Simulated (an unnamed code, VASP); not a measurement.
Si: VASP beside the unnamed code

```
CELL_PARAMETERS angstrom
6.59938 0.00000 0.00000
-3.29969 5.71523 0.00000
0.00000 0.00000 3.72666
ATOMIC_POSITIONS crystal
Si 0.21361 0.21361 0.50000
Si 0.53652 0.70722 0.69093
Si 0.70722 0.53652 0.30907
Si 0.78639 0.00000 0.16667
Si 0.17070 0.46348 0.02426
Si 0.29278 0.82930 0.35759
Si 0.46348 0.17070 0.97574
Si 0.82930 0.29278 0.64241
Si 0.00000 0.78639 0.83333
```

Alike in both runs: task relaxation of cell and atoms; functional PBE; k mesh 3 × 3 × 6; occupations gaussian, width 0.1 eV; no spin polarisation.

|  | VASP | unnamed code |
| --- | --- | --- |
| version | VASP 6.6.1 | unnamed code |
| potentials or method | VASP PAW PBE potentials, release 64 (Si), cutoff 600 eV | scalar-relativistic, plane waves, PAW |
| valence electrons in the cell | 36 | 36 |

|  | VASP | unnamed code | unnamed code less VASP |
| --- | --- | --- | --- |
| gap on the k mesh at the Fermi level, each at its own relaxed structure (eV) | none | none | - |
| relaxed volume (Å³/atom) | 15.64 | 15.48 | -0.157 |
| relaxed cell length with the largest relative difference (Å) | 3.657 | 3.471 | -0.1862 |

A gap of «none» marks a metal or a gap that the smearing closes. One of these differences is far larger than is usual between the two programs; its cause wasn't traced.

The k mesh is coarse, so the values compare programs but aren't converged. Noted on VASP's run: too few bands were computed for a metal, which may touch its energy and stress.

How long it took:

|  | VASP | unnamed code |
| --- | --- | --- |
| wall time | not given | 92 s |
| run on | 1 core | 1 thread |
| processor | Intel Xeon Platinum 8559C (Emerald Rapids) | Intel Xeon at 2.5 GHz (Skylake/Cascade Lake) |
| launch command | `mpirun -np 1 vasp_std > vasp.out` | `dft run input.yaml --threads 1 --pin off --max-ram 2560MiB --backend cpu --events-out ev --progress --plain --runs-dir out` |

Each time is that of a single run on a shared host, so it is rough. The unnamed code's time covers its whole relaxation, of 8 steps. The unnamed code was a development build.

Refining the calculation:

There is a warning in the output of the VASP run above:

```
Your highest band is occupied at some k-points! Unless you are
performing a calculation for an insulator or semiconductor, without
unoccupied bands, you have included TOO FEW BANDS!! Please increase
the parameter NBANDS in file INCAR to ensure that the highest band
is unoccupied at all k-points. It is always recommended to include
a few unoccupied bands to accelerate the convergence of
molecular-dynamics runs (even for insulators or semiconductors),
since the presence of unoccupied bands improves wavefunction
prediction and helps to suppress 'band-crossings'.
```

With 23 bands the highest one wasn't always empty. A run without an empty band can't tell whether further states should be occupied, and if they should, its results are off.

The run was repeated with this line in the INCAR, and nothing else changed:

```
NBANDS = 33
```

The warning no longer appears.

|  | first run | second run |
| --- | --- | --- |
| relaxed volume per atom (Å³) | 15.64 | 15.64 |
| relaxed length of the third cell vector (Å) | 3.657 | 3.657 |

Here the values hardly move, which could only be known by checking.

Both runs used VASP 6.6.1, the later one in a build with local bug fixes.
